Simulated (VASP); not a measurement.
# Driving VASP from ASE on Zr (Zirconium), part 2 of 3

Do ASE scripts that read Zr (Zirconium) from different structure formats give one answer, and do several routes find one equilibrium volume? All runs use LDA. Left out of this account: 1 further run (self-consistent run: a reference on another mesh). The start is a cell from a database of measured crystal structures.

VASP 6.6.1; LDA; plane waves and PAW (Zr_sv).

So far. Step 2 (Total energy, forces and stress (LDA, through ASE)): The pressure is -6.18 GPa and the largest force 0.000 eV/Å, so the cell is not at a minimum at these settings. Step 3 (A single point (LDA, through ASE)): The energy lies -2.90 meV an atom from the first script, on another mesh.

**4. Full relaxation (LDA, through ASE)**

Properties are meant for the cell that this level of theory prefers, so cell and atoms are relaxed first (ISIF = 3) until forces and stress are small; EDIFFG sets the threshold.

Contents of run.py:

```python
import numpy as np
from ase.calculators.vasp import Vasp
from ase import Atoms

atoms = Atoms(['Zr', 'Zr'],
              cell=[[3.232, 0.0, 0.0], [-1.616, 2.7989941, 0.0], [0.0, 0.0, 5.147]],
              scaled_positions=[[0.33333333, 0.66666667, 0.25], [0.66666667, 0.33333333, 0.75]],
              pbc=True)

calc = Vasp(
    xc='lda',
    pp='LDA',
    prec='Accurate',
    encut=400,
    ediff=1e-06,
    nelm=100,
    ismear=-1,
    sigma=0.05,
    lreal=False,
    algo='Normal',
    nbands=18,
    lasph=True,
    lorbit=11,
    lwave=False,
    lcharg=False,
    kpar=2,
    ibrion=2,
    nsw=60,
    isif=3,
    ediffg=-0.01,
    pp_version='64',
    setups={'Zr': '_sv'},
    kpts=(14, 14, 8),
    gamma=True,
    txt='vasp.out',
)
atoms.calc = calc

print("energy (eV):", round(atoms.get_potential_energy(), 6))
print("Fermi level (eV):", round(calc.get_fermi_level(), 4))
print("forces (eV/A):")
print(np.round(atoms.get_forces(), 4))
print("stress (GPa, Voigt, tension positive):", np.round(atoms.get_stress() * 160.21766, 3))
print("cell (A, degrees):", np.round(atoms.cell.cellpar(), 4))
print("volume (A^3):", round(atoms.get_volume(), 4))
print("positions:")
print(np.round(atoms.get_scaled_positions(), 5))
```

PAW data sets: Zr_sv (LDA family, release 64).

Started as:

```
$ export ASE_VASP_COMMAND="mpirun -np 2 vasp_std"
$ python run.py
```

Log:

```text
energy (eV): -18.584534
Fermi level (eV): 9.5687
forces (eV/A):
[[-0.  0. -0.]
 [ 0. -0.  0.]]
stress (GPa, Voigt, tension positive): [-0.022 -0.022 -0.062 -0.    -0.    -0.   ]
cell (A, degrees): [  3.1425   3.1425   5.0916  90.      90.     120.    ]
volume (A^3): 43.544
positions:
[[0.33333 0.66667 0.25   ]
 [0.66667 0.33333 0.75   ]]
```

Elapsed: 4 min, on 2 MPI ranks of AMD EPYC 7R43, shared host; peak memory 0.29 GiB.

ASE turned this into the INCAR:

```
ENCUT = 400.000000
SIGMA = 0.050000
EDIFF = 1.00e-06
EDIFFG = -1.00e-02
ALGO = Normal
PREC = Accurate
IBRION = 2
ISIF = 3
ISMEAR = -1
KPAR = 2
LORBIT = 11
NBANDS = 18
NELM = 100
NSW = 60
LASPH = .TRUE.
LCHARG = .FALSE.
LWAVE = .FALSE.
LREAL = .FALSE.
```

ASE turned this into the KPOINTS:

```
KPOINTS created by Atomic Simulation Environment
0
Gamma
14 14 8
0 0 0
```

VASP's own log, vasp.out:

```text
[... set-up lines as in an earlier step ...]
 entering main loop
       N       E                     dE             d eps       ncg     rms          rms(c)
[... 11 cycles as in an earlier step ...]
   1 F= -.18532380E+02 E0= -.18522922E+02  d E =-.185324E+02
 curvature:   0.00 expect dE= 0.000E+00 dE for cont linesearch  0.000E+00
 trial: gam= 0.00000 g(F)=  0.197E-43 g(S)=  0.234E+00 ort = 0.000E+00 (trialstep = 0.100E+01)
 search vector abs. value=  0.234E+00
 bond charge predicted
       N       E                     dE             d eps       ncg     rms          rms(c)
DAV:   1    -0.223026004259E+02   -0.37702E+01   -0.12028E+02  5056   0.102E+02    0.221E+01
DAV:   2    -0.189186925966E+02    0.33839E+01   -0.88910E+00  4480   0.264E+01    0.563E+00
DAV:   3    -0.183604914089E+02    0.55820E+00   -0.37180E+00  6134   0.132E+01    0.411E+00
DAV:   4    -0.184618394986E+02   -0.10135E+00   -0.29629E-01  6188   0.208E+00    0.162E+00
DAV:   5    -0.185270279038E+02   -0.65188E-01   -0.26191E-01  6364   0.262E+00    0.486E-01
DAV:   6    -0.185254169607E+02    0.16109E-02   -0.89732E-03  5902   0.704E-01    0.176E-01
DAV:   7    -0.185255593957E+02   -0.14243E-03   -0.94438E-04  6434   0.262E-01    0.398E-02
DAV:   8    -0.185255448132E+02    0.14583E-04   -0.23304E-05  4690   0.540E-02    0.708E-03
DAV:   9    -0.185255491517E+02   -0.43385E-05   -0.91696E-06  6262   0.168E-02    0.482E-04
DAV:  10    -0.185255491968E+02   -0.45119E-07   -0.13795E-07  2368   0.301E-03
   2 F= -.18525549E+02 E0= -.18516888E+02  d E =0.683068E-02
[...]
3 F= -.18592142E+02 E0= -.18582813E+02  d E =-.597618E-01
[...]
4 F= -.18592146E+02 E0= -.18582826E+02  d E =-.597666E-01
[...]
5 F= -.18593430E+02 E0= -.18584077E+02  d E =-.128312E-02
[...]
6 F= -.18593863E+02 E0= -.18584514E+02  d E =-.171657E-02
 curvature:  -0.88 expect dE=-0.164E-04 dE for cont linesearch -0.108E-04
 ZBRENT: extrapolating
 opt :   1.8185  next Energy=   -18.593875 (dE=-0.173E-02)
 bond charge predicted
       N       E                     dE             d eps       ncg     rms          rms(c)
DAV:   1    -0.185940732934E+02   -0.21072E-03   -0.11021E-02  4320   0.901E-01    0.782E-02
DAV:   2    -0.185939189273E+02    0.15437E-03   -0.35052E-04  4666   0.136E-01    0.352E-02
DAV:   3    -0.185938787698E+02    0.40158E-04   -0.14507E-04  5364   0.795E-02    0.606E-03
DAV:   4    -0.185938790148E+02   -0.24507E-06   -0.22193E-06  3784   0.134E-02
   7 F= -.18593879E+02 E0= -.18584534E+02  d E =-.173257E-02
 curvature:  -0.96 expect dE=-0.821E-05 dE for cont linesearch -0.154E-05
 trial: gam=-0.03481 g(F)=  0.846E-43 g(S)=  0.858E-05 ort = 0.558E-04 (trialstep = 0.108E+01)
 search vector abs. value=  0.704E-05
 reached required accuracy - stopping structural energy minimisation
```

From OUTCAR (step 4):

```text
 Found    120 irreducible k-points:

   NELECT =      24.0000    total number of electrons

 E-fermi :   9.5687

 k-point     1 :       0.0000    0.0000    0.0000
  band No.  band energies     occupation
    ...
      6     -16.4339      2.00000
      7     -16.4117      2.00000
      8     -16.4117      2.00000
      9       3.8230      2.00000
     10       6.3388      2.00000
     11      10.4158      0.00000
     12      10.4289      0.00000
     13      10.4289      0.00000
     14      10.9519      0.00000
     15      11.1442      0.00000
    ...

 k-point     2 :       0.0714    0.0000    0.0000
  band No.  band energies     occupation
    ...
      6     -16.4598      2.00000
      7     -16.4414      2.00000
      8     -16.4180      2.00000
      9       3.9807      2.00000
     10       6.4867      2.00000
     11       9.9985      0.00037
     12      10.5759      0.00000
     13      10.6100      0.00000
     14      10.7591      0.00000
     15      11.0064      0.00000
    ...

  Total        0.0059338      0.0059338      0.0168952      0.0000000     -0.0000000      0.0000000
  in kB        0.2183295      0.2183295      0.6216508      0.0000000     -0.0000000      0.0000000
  external PRESSURE =       0.3527699 kB  Pullay stress =       0.0000000 kB

  energy-cutoff  :      400.00
  volume of cell :       43.54
      direct lattice vectors                 reciprocal lattice vectors
     3.142462517 -0.000000000  0.000000000     0.318221775  0.183725428  0.000000000
    -1.571231259  2.721452366 -0.000000000     0.000000000  0.367450855  0.000000000
     0.000000000 -0.000000000  5.091637873    -0.000000000  0.000000000  0.196400456

 POSITION                                       TOTAL-FORCE (eV/Angst)
 -----------------------------------------------------------------------------------
     -0.00000      1.81430      1.27291        -0.000000      0.000000     -0.000000
      1.57123      0.90715      3.81873         0.000000     -0.000000      0.000000
 -----------------------------------------------------------------------------------
    total drift:                               -0.000010      0.000006     -0.000000

  FREE ENERGIE OF THE ION-ELECTRON SYSTEM (eV)
  ---------------------------------------------------
  free  energy   TOTEN  =       -18.5938790148 eV

  energy  without entropy=      -18.5751892313  energy(sigma->0) =      -18.58453412

 reached required accuracy - stopping structural energy minimisation

 total charge
# of ion       s       p       d       tot
------------------------------------------
    1        2.249   5.958   1.724   9.931
    2        2.249   5.958   1.724   9.931
--------------------------------------------------
tot          4.497  11.916   3.448  19.861

[... 8 parts as in an earlier step ...]

[... 5 further parts left out ...]
```

The run keeps the 24 symmetry operations of its start, so it cannot find a distortion of lower symmetry.

The steps of the relaxation:

```
step  energy less that of the first step (eV)  largest force (eV/Å)  pressure (GPa)  volume (Å³)
   1                                   0.0000                0.0000           -6.18        46.56
   2                                   0.0068                0.0000            7.87        40.76
   3                                  -0.0598                0.0000           -0.05        43.65
   4                                  -0.0598                0.0000            0.08        43.59
   5                                  -0.0611                0.0000            0.05        43.57
   6                                  -0.0615                0.0000            0.03        43.55
   7                                  -0.0615                0.0000            0.04        43.54
```

```
conventional cell, symmetrised  before  after  change
                         a (Å)   3.232  3.142  -2.8 %
                         b (Å)   3.232  3.142  -2.8 %
                         c (Å)   5.147  5.092  -1.1 %
              volume (Å³/atom)   23.28  21.77  -6.5 %
```

Final coordinates:

```cif
data_structure
_symmetry_space_group_name_H-M 'P 1'
_symmetry_Int_Tables_number 1
_cell_length_a 3.1425
_cell_length_b 3.1425
_cell_length_c 5.0916
_cell_angle_alpha 90.000
_cell_angle_beta 90.000
_cell_angle_gamma 120.000
_cell_volume 43.54
loop_
_atom_site_label
_atom_site_type_symbol
_atom_site_fract_x
_atom_site_fract_y
_atom_site_fract_z
_atom_site_occupancy
Zr1 Zr 0.33333 0.66667 0.25000 1
Zr2 Zr 0.66667 0.33333 0.75000 1
```

This step gave:

| Property | Result |
| --- | --- |
| irreducible k-points | 120 |
| free energy (TOTEN) | -18.59 eV |
| energy at zero smearing | -18.58 eV |
| Fermi energy | 9.569 eV |
| pressure | 0.03528 GPa |
| SCF cycles over all ionic steps | 50 |

It ends with forces that vanish by symmetry and a pressure of 0.04 GPa.

**5. Equation of state by an ASE loop (LDA)**

An ASE loop scales the volume and fits the energies, which gives the bulk modulus from energies alone.

Contents of run.py:

```python
import numpy as np
from ase.calculators.vasp import Vasp
from ase.io import read
from ase.eos import EquationOfState
from ase.units import GPa

atoms = read('structure.vasp')

calc = Vasp(
    xc='lda',
    pp='LDA',
    prec='Accurate',
    encut=400,
    ediff=1e-06,
    nelm=100,
    ismear=-1,
    sigma=0.05,
    lreal=False,
    algo='Normal',
    nbands=18,
    lasph=True,
    lorbit=11,
    lwave=False,
    lcharg=False,
    kpar=2,
    isif=2,
    pp_version='64',
    setups={'Zr': '_sv'},
    kpts=(14, 14, 8),
    gamma=True,
    txt='vasp.out',
)
atoms.calc = calc

cell, volumes, energies = atoms.get_cell(), [], []
for x in [0.94, 0.96, 0.98, 1.0, 1.02, 1.04, 1.06]:
    atoms.set_cell(cell * x ** (1 / 3), scale_atoms=True)
    volumes.append(atoms.get_volume())
    energies.append(atoms.get_potential_energy())
    print(f"{x:.2f}  V = {volumes[-1]:.4f} A^3  E = {energies[-1]:.6f} eV")
v0, e0, b0 = EquationOfState(volumes, energies, eos="birchmurnaghan").fit()
print(f"V0 = {v0:.4f} A^3  E0 = {e0:.6f} eV  B0 = {b0 / GPa:.2f} GPa")
```

Contents of structure.vasp:

```
Zr
1.0
    3.2320000000      0.0000000000      0.0000000000
   -1.6160000000      2.7989941050      0.0000000000
    0.0000000000      0.0000000000      5.1470000000
Zr
2
Direct
    0.3333333333      0.6666666667      0.2500000000
    0.6666666667      0.3333333333      0.7500000000
```

Log:

```text
<dir> UserWarning: The minimum volume of your fit is not in your volumes.  You may not have a minimum in your dataset!
  warnings.warn(
0.94  V = 43.7679 A^3  E = -18.578308 eV
0.96  V = 44.6991 A^3  E = -18.571127 eV
0.98  V = 45.6303 A^3  E = -18.552327 eV
1.00  V = 46.5616 A^3  E = -18.522922 eV
1.02  V = 47.4928 A^3  E = -18.483806 eV
1.04  V = 48.4240 A^3  E = -18.435786 eV
1.06  V = 49.3553 A^3  E = -18.379642 eV
V0 = 43.6921 A^3  E0 = -18.578351 eV  B0 = 103.05 GPa
```

Elapsed: 6.6 min, on 2 MPI ranks; peak memory 0.28 GiB.

ASE turned this into the INCAR:

```
ENCUT = 400.000000
SIGMA = 0.050000
EDIFF = 1.00e-06
ALGO = Normal
PREC = Accurate
ISIF = 2
ISMEAR = -1
KPAR = 2
LORBIT = 11
NBANDS = 18
NELM = 100
LASPH = .TRUE.
LCHARG = .FALSE.
LWAVE = .FALSE.
LREAL = .FALSE.
```

ASE turned this into the KPOINTS:

```
KPOINTS created by Atomic Simulation Environment
0
Gamma
14 14 8
0 0 0
```

VASP's own log, vasp.out (the last of its runs):

```text
[banner, memory and clock lines left out]
running    2 mpi-ranks, on    1 nodes
 distrk:  each k-point on    1 cores,    2 groups
 distr:  one band on    1 cores,    1 groups

 POSCAR found type information on POSCAR Zr
 POSCAR found :  1 types and       2 ions
 LDA part: xc-table for (Slater(with rela. corr.)+CA(PZ))
 , standard interpolation
 POSCAR, INCAR and KPOINTS ok, starting setup
 FFT: planning ... GRIDC
 FFT: planning ... GRID_SOFT
 FFT: planning ... GRID
 WAVECAR not read
 WARNING: random wavefunctions but no delay for mixing, default for NELMDL
 entering main loop
       N       E                     dE             d eps       ncg     rms          rms(c)
DAV:   1     0.176491791830E+03    0.17649E+03   -0.11810E+04  4360   0.109E+03
DAV:   2    -0.543956471285E+01   -0.18193E+03   -0.17932E+03  5168   0.340E+02
DAV:   3    -0.189684995949E+02   -0.13529E+02   -0.13408E+02  7798   0.635E+01
DAV:   4    -0.192622685692E+02   -0.29377E+00   -0.29340E+00  5122   0.101E+01
DAV:   5    -0.192716872431E+02   -0.94187E-02   -0.94143E-02  6442   0.122E+00    0.130E+01
DAV:   6    -0.185390315020E+02    0.73266E+00   -0.11242E+00  4646   0.773E+00    0.485E+00
DAV:   7    -0.183889160740E+02    0.15012E+00   -0.65148E-01  6300   0.496E+00    0.108E+00
DAV:   8    -0.183887942068E+02    0.12187E-03   -0.27760E-02  6222   0.134E+00    0.291E-01
DAV:   9    -0.183889390833E+02   -0.14488E-03   -0.19991E-03  5422   0.364E-01    0.265E-02
DAV:  10    -0.183889303745E+02    0.87088E-05   -0.61931E-05  5948   0.400E-02    0.221E-02
DAV:  11    -0.183889320093E+02   -0.16348E-05   -0.65785E-06  4852   0.289E-02    0.136E-03
DAV:  12    -0.183889319645E+02    0.44798E-07   -0.26978E-07  2660   0.413E-03
   1 F= -.18388932E+02 E0= -.18379642E+02  d E =-.185802E-01
```

Parts of OUTCAR (step 5):

```text
   ENCUT  =  400.0 eV  29.40 Ry    5.42 a.u.   5.37  5.37  8.56*2*pi/ulx,y,z

   NELECT =      24.0000    total number of electrons

 E-fermi :   8.1654

 k-point     1 :       0.0000    0.0000    0.0000
  band No.  band energies     occupation
    ...
      6     -18.2494      2.00000
      7     -18.2396      2.00000
      8     -18.2396      2.00000
      9       2.6379      2.00000
     10       5.2747      2.00000
     11       8.9724      0.00000
     12       8.9724      0.00000
     13       9.1113      0.00000
     14       9.2106      0.00000
     15       9.6079      0.00000
    ...

  Total       -3.2665590     -3.2665590     -3.2395276      0.0000000      0.0000000      0.0000000
  in kB     -106.0395113   -106.0395113   -105.1620137      0.0000000      0.0000000      0.0000000
  external PRESSURE =    -105.7470121 kB  Pullay stress =       0.0000000 kB

 POSITION                                       TOTAL-FORCE (eV/Angst)
 -----------------------------------------------------------------------------------
     -0.00000      1.90259      1.31199         0.000000     -0.000000      0.000000
      1.64769      0.95130      3.93596        -0.000000      0.000000      0.000000
 -----------------------------------------------------------------------------------
    total drift:                                0.000000     -0.000000      0.000000

  FREE ENERGIE OF THE ION-ELECTRON SYSTEM (eV)
  ---------------------------------------------------
  free  energy   TOTEN  =       -18.3889319645 eV

  energy  without entropy=      -18.3703517452  energy(sigma->0) =      -18.37964185

[... 4 parts as in an earlier step ...]

[... 12 further parts left out ...]
```

The minimum lies outside the volumes of the loop, so the fit is an extrapolation and is not used; the loop should be centred on a relaxed cell.

**6. Relaxation driven by ASE (LDA)**

Here ASE drives the relaxation and calls VASP for forces and stress at each step.

Contents of run.py:

```python
import numpy as np
from ase.calculators.vasp import Vasp
from ase import Atoms
from ase.optimize import BFGS
from ase.filters import FrechetCellFilter

atoms = Atoms(['Zr', 'Zr'],
              cell=[[3.232, 0.0, 0.0], [-1.616, 2.7989941, 0.0], [0.0, 0.0, 5.147]],
              scaled_positions=[[0.33333333, 0.66666667, 0.25], [0.66666667, 0.33333333, 0.75]],
              pbc=True)

calc = Vasp(
    xc='lda',
    pp='LDA',
    prec='Accurate',
    encut=400,
    ediff=1e-06,
    nelm=100,
    ismear=-1,
    sigma=0.05,
    lreal=False,
    algo='Normal',
    nbands=18,
    lasph=True,
    lorbit=11,
    lwave=False,
    lcharg=False,
    kpar=2,
    isif=2,
    pp_version='64',
    setups={'Zr': '_sv'},
    kpts=(14, 14, 8),
    gamma=True,
    txt='vasp.out',
)
atoms.calc = calc

BFGS(FrechetCellFilter(atoms)).run(fmax=0.02, steps=30)
print("cell (A, degrees):", np.round(atoms.cell.cellpar(), 4))
print("volume (A^3):", round(atoms.get_volume(), 4))
print("energy (eV):", round(atoms.get_potential_energy(), 6))
print("Fermi level (eV):", round(calc.get_fermi_level(), 4))
print("forces (eV/A):")
print(np.round(atoms.get_forces(), 4))
print("stress (GPa, Voigt, tension positive):", np.round(atoms.get_stress() * 160.21766, 3))
```

Log:

```text
Step     Time          Energy          fmax
BFGS:    0 --:--:--      -18.532380        0.927298
BFGS:    1 --:--:--      -18.560749        0.681323
BFGS:    2 --:--:--      -18.588070        0.141098
BFGS:    3 --:--:--      -18.588495        0.103941
BFGS:    4 --:--:--      -18.589375        0.066198
BFGS:    5 --:--:--      -18.589805        0.049127
BFGS:    6 --:--:--      -18.589855        0.016061
cell (A, degrees): [  3.1416   3.1416   5.0952  90.      90.     120.    ]
volume (A^3): 43.5504
energy (eV): -18.580511
Fermi level (eV): 9.5667
forces (eV/A):
[[-0. -0.  0.]
 [ 0.  0.  0.]]
stress (GPa, Voigt, tension positive): [ 0.115  0.115  0.118 -0.    -0.    -0.   ]
```

Run time: 6.8 min. Hardware: 2 MPI ranks; peak memory 0.24 GiB.

The INCAR that ASE wrote:

```
ENCUT = 400.000000
SIGMA = 0.050000
EDIFF = 1.00e-06
ALGO = Normal
PREC = Accurate
ISIF = 2
ISMEAR = -1
KPAR = 2
LORBIT = 11
NBANDS = 18
NELM = 100
LASPH = .TRUE.
LCHARG = .FALSE.
LWAVE = .FALSE.
LREAL = .FALSE.
```

ASE turned this into the KPOINTS:

```
KPOINTS created by Atomic Simulation Environment
0
Gamma
14 14 8
0 0 0
```

VASP's own log, vasp.out (the last of its runs):

```text
[... set-up lines as in an earlier step ...]
 entering main loop
       N       E                     dE             d eps       ncg     rms          rms(c)
DAV:   1     0.181465015838E+03    0.18147E+03   -0.11869E+04  4352   0.110E+03
DAV:   2    -0.524322197053E+01   -0.18671E+03   -0.18367E+03  5114   0.346E+02
DAV:   3    -0.189897180267E+02   -0.13746E+02   -0.13632E+02  7790   0.661E+01
DAV:   4    -0.192740100565E+02   -0.28429E+00   -0.28391E+00  5002   0.101E+01
DAV:   5    -0.192820993742E+02   -0.80893E-02   -0.80865E-02  6258   0.120E+00    0.164E+01
DAV:   6    -0.187004030417E+02    0.58170E+00   -0.87015E-01  4686   0.726E+00    0.669E+00
DAV:   7    -0.185868970542E+02    0.11351E+00   -0.56915E-01  6250   0.497E+00    0.107E+00
DAV:   8    -0.185896562549E+02   -0.27592E-02   -0.32698E-02  5778   0.147E+00    0.255E-01
DAV:   9    -0.185898688683E+02   -0.21261E-03   -0.10793E-03  5330   0.298E-01    0.346E-02
DAV:  10    -0.185898545144E+02    0.14354E-04   -0.34017E-05  6008   0.399E-02    0.233E-02
DAV:  11    -0.185898547755E+02   -0.26110E-06   -0.70375E-06  4704   0.306E-02
   1 F= -.18589855E+02 E0= -.18580511E+02  d E =-.186879E-01
```

**Correction: the volumes don't enclose the minimum**

The output of the script in step 5 has a warning from the fit:

```text
UserWarning: The minimum volume of your fit is not in your volumes.  You may not have a minimum in your dataset!
```

The volumes run from 43.77 to 49.36 Å³, and the fitted minimum lies outside them, so V0 and B0 are extrapolated. The series was run again and carried on in the same steps to smaller cells, 22 single points in all with the same INCAR and KPOINTS. As before, the given cell is only scaled. These are the seven round the lowest energy:

| volume (Å³) | energy (eV) |
| --- | --- |
| 40.9743 | -18.518834 |
| 41.9055 | -18.553391 |
| 42.8367 | -18.572786 |
| 43.7679 | -18.578308 |
| 44.6991 | -18.571127 |
| 45.6303 | -18.552327 |
| 46.5615 | -18.522924 |

A Birch-Murnaghan fit through them gives V0 = 43.69 Å³ and B0 = 103.1 GPa, where the first fit had 43.69 Å³ and 103.0 GPa. The inner five points alone give 43.69 Å³ and 103.2 GPa, which shows how firm the fit is. The first series took 6.6 min, and the extended one 5 min. The first run was on 2 MPI ranks of AMD EPYC 7R43 (Zen 3), shared host. The new runs used another build of VASP 6.6.1, on 2 MPI ranks of AMD EPYC (Zen 3) in a virtual machine, shared host.

[end of part 2 of 3]

[Lines on the potential files, build, host, timing and source positions are cut from VASP's logs without a mark.]

[Logs are printed without paths, hosts, clocks, repeated set-up lines and the standing remarks that a program may print on its own settings, such as how far it seeks lower states.]

[Hosts, paths, dates, database ids (printed as entryN), source tags and the programs' standing remarks are cut or masked in the printed files.]

[In band tables of VASP the shares of atoms and orbitals are scaled to a sum of 1 inside the atoms' spheres.]
